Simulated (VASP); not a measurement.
Hf2F3:

```xyz
5
Lattice="4.3800 0.0000 0.0000 0.0000 4.3800 0.0000 0.0000 0.0000 4.3800" Properties=species:S:1:pos:R:3 pbc="T T T"
Hf    2.1900    2.1900    2.1900
Hf    0.0000    0.0000    0.0000
F     0.0000    2.1900    2.1900
F     2.1900    0.0000    2.1900
F     2.1900    2.1900    0.0000
```

- Program: VASP 6.6.1
- Task: relaxation of cell and atoms
- Functional: PBE
- Potentials or basis: VASP PAW PBE potentials, release 64 (Hf_pv, F)
- Cutoff: 600 eV
- k mesh: 8 × 8 × 8
- Occupations: gaussian, width 0.1 eV
- Spin: no spin polarisation

At the start: pressure -2.1 GPa; volume 16.81 Å³/atom.

Problem. Where does the relaxation end?

Solution. Over 3 steps the energy falls by 3.0 meV/atom and the volume is 16.36 Å³/atom (-2.7 %); space group Pm-3m (No. 221, to 0.05 Å).

The path:
| step | energy change (eV) | largest force (eV/Å) | pressure (GPa) | volume (Å³) |
| --- | --- | --- | --- | --- |
| 1 | 0.0000 | 0.0000 | -2.11 | 84.03 |
| 2 | -0.0144 | 0.0000 | 0.46 | 81.36 |
| 3 | -0.0151 | 0.0000 | 0.00 | 81.80 |

Final structure:
```cif
data_structure
_symmetry_space_group_name_H-M 'P 1'
_symmetry_Int_Tables_number 1
_cell_length_a 4.3409
_cell_length_b 4.3409
_cell_length_c 4.3409
_cell_angle_alpha 90.000
_cell_angle_beta 90.000
_cell_angle_gamma 90.000
_cell_volume 81.80
loop_
_atom_site_label
_atom_site_type_symbol
_atom_site_fract_x
_atom_site_fract_y
_atom_site_fract_z
_atom_site_occupancy
Hf1 Hf 0.50000 0.50000 0.50000 1
Hf2 Hf 0.00000 0.00000 0.00000 1
F1 F 0.00000 0.50000 0.50000 1
F2 F 0.50000 0.00000 0.50000 1
F3 F 0.50000 0.50000 0.00000 1
```

Timing: the PBE cell relaxation behind this (5 atoms in its input) took 4.6 min of wall time on one MPI rank of Intel Xeon 8259CL. The command was `mpirun -np 1 vasp_std > vasp.out`. The host was shared, so the time is rough.

Checking the settings:

There is a warning in the output of the VASP run above:

```
Your highest band is occupied at some k-points! Unless you are
performing a calculation for an insulator or semiconductor, without
unoccupied bands, you have included TOO FEW BANDS!! Please increase
the parameter NBANDS in file INCAR to ensure that the highest band
is unoccupied at all k-points. It is always recommended to include
a few unoccupied bands to accelerate the convergence of
molecular-dynamics runs (even for insulators or semiconductors),
since the presence of unoccupied bands improves wavefunction
prediction and helps to suppress 'band-crossings'.
```

With 24 bands the highest one wasn't always empty. A run without an empty band can't tell whether further states should be occupied, and if they should, its results are off.

So the calculation was run again with this line in the INCAR, all else as before:

```
NBANDS = 34
```

The warning no longer appears.

|  | first run | second run |
| --- | --- | --- |
| relaxed volume per atom (Å³) | 16.36 | 16.36 |
| relaxed length of the first cell vector (Å) | 4.341 | 4.341 |

Here the values hardly move, which could only be known by checking.

Both runs used VASP 6.6.1, the later one in a build with local bug fixes. The second took 118 s on one core of an Intel Xeon 6975P-C, on a shared host.
